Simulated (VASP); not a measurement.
**BeIr2: relaxation of cell and atoms with PBE**

The system is BeIr2.

```xyz
6
Lattice="4.0730 0.0000 0.0000 0.0000 4.9710 0.0000 0.0000 0.0000 3.1032" Properties=species:S:1:pos:R:3 pbc="T T T"
Be    0.0000    0.0000    0.0000
Be    2.0365    2.4855    1.5516
Ir    0.8162    1.8825    0.0000
Ir    3.2567    3.0885    0.0000
Ir    2.8527    0.6030    1.5516
Ir    1.2203    4.3680    1.5516
```

| Item | Value |
| --- | --- |
| Program | VASP 6.6.1 |
| Task | relaxation of cell and atoms |
| Functional | PBE |
| Potentials or basis | VASP PAW PBE potentials, release 64 (Be, Ir) |
| Cutoff | 600 eV |
| k mesh | 4 × 4 × 6 |
| Occupations | gaussian, width 0.1 eV |
| Spin | no spin polarisation |
| Dipole correction | no |
| Further INCAR settings | ALGO = Normal; EDIFF = 1e-06; IBRION = 2; EDIFFG = -0.04; NSW = 90; ISIF = 3 |

The relaxed volume is 13.31 Å³/atom. The relaxed cell is a = 5.400 Å, b = 3.897 Å, c = 3.796 Å, α = 90.00°, β = 90.00°, γ = 90.00° and the space group after relaxing (to 0.1 Å) is Immm (No. 71). The pressure after relaxing is -0.2 GPa and the largest force after relaxing is 0.020 eV/Å.

Forces on the atoms (eV/Å):
```
Be   0.000  0.000  0.000
Be   0.000  0.000  0.000
Ir  -0.001 -0.020  0.000
Ir   0.001  0.020  0.000
Ir  -0.001  0.020  0.000
Ir   0.001 -0.020  0.000
```

Stress tensor (GPa, compression positive):
```
 0.11  0.00  0.00
 0.00 -0.25  0.00
 0.00  0.00 -0.45
```

Final structure:
```cif
data_structure
_symmetry_space_group_name_H-M 'P 1'
_symmetry_Int_Tables_number 1
_cell_length_a 5.3998
_cell_length_b 3.8969
_cell_length_c 3.7961
_cell_angle_alpha 90.000
_cell_angle_beta 90.000
_cell_angle_gamma 90.000
_cell_volume 79.88
loop_
_atom_site_label
_atom_site_type_symbol
_atom_site_fract_x
_atom_site_fract_y
_atom_site_fract_z
_atom_site_occupancy
Be1 Be 0.00000 0.00000 0.00000 1
Be2 Be 0.50000 0.50000 0.50000 1
Ir1 Ir 0.24605 0.50145 0.00000 1
Ir2 Ir 0.75395 0.49855 0.00000 1
Ir3 Ir 0.74605 0.99855 0.50000 1
Ir4 Ir 0.25395 0.00145 0.50000 1
```

Levels at points of the mesh, in eV from the Fermi level:
```csv
k point,band 18,band 19,band 20,band 21,band 22,band 23
"(0.00, 0.00, 0.00)",0.67,0.88,1.12,1.51,2.36,2.53
"(0.50, 0.00, 0.00)",-0.73,0.75,0.75,2.44,2.44,4.57
"(0.00, 0.50, 0.00)",-1.18,-0.59,-0.59,-0.30,-0.30,3.18
"(0.50, 0.50, 0.00)",-1.68,-1.60,-1.60,-1.45,-1.45,-1.01
"(0.00, 0.00, 0.50)",-0.97,-0.56,-0.56,-0.31,-0.31,3.21
"(0.50, 0.00, 0.50)",-1.65,-1.52,-1.52,-1.50,-1.50,-0.77
"(0.00, 0.50, 0.50)",-1.16,0.81,0.81,1.37,1.37,1.48
"(0.50, 0.50, 0.50)",-0.56,-0.46,-0.46,-0.14,-0.14,1.21
```

Run time: 16 min on 1 thread of Intel(R) Xeon(R) 6975P-C (Granite Rapids), with other jobs on the host, peak memory 0.25 GiB.

Caveat: the k points lie up to 0.40 Å⁻¹ apart in the final cell; the volume moved by over 15 % at a fixed basis, so the end points are rough; the highest band isn't always empty, so the run may have too few bands; spin-orbit coupling is left out, which moves the levels of the heavy elements.

Refining the calculation:

There is a warning in the output of the VASP run above:

```
Your highest band is occupied at some k-points! Unless you are
performing a calculation for an insulator or semiconductor, without
unoccupied bands, you have included TOO FEW BANDS!! Please increase
the parameter NBANDS in file INCAR to ensure that the highest band
is unoccupied at all k-points. It is always recommended to include
a few unoccupied bands to accelerate the convergence of
molecular-dynamics runs (even for insulators or semiconductors),
since the presence of unoccupied bands improves wavefunction
prediction and helps to suppress 'band-crossings'.
```

With 24 bands the highest one wasn't always empty. A run without an empty band can't tell whether further states should be occupied, and if they should, its results are off.

So the calculation was run again with this line in the INCAR, all else as before:

```
NBANDS = 34
```

The warning no longer appears.

|  | first run | second run |
| --- | --- | --- |
| relaxed volume per atom (Å³) | 13.31 | 13.31 |
| relaxed length of the first cell vector (Å) | 5.400 | 5.405 |
| relaxed length of the second cell vector (Å) | 3.897 | 3.905 |
| relaxed length of the third cell vector (Å) | 3.796 | 3.785 |

Here the values hardly move, which could only be known by checking.

Both runs used VASP 6.6.1, the later one in a build with local bug fixes. The second took 24 min on one core of an Intel Xeon 6975P-C, on a shared host.

The run was started with:

```sh
cat potpaw_PBE.64/Be/POTCAR potpaw_PBE.64/Ir/POTCAR > POTCAR
mpirun -np 1 vasp_std > vasp.out
```
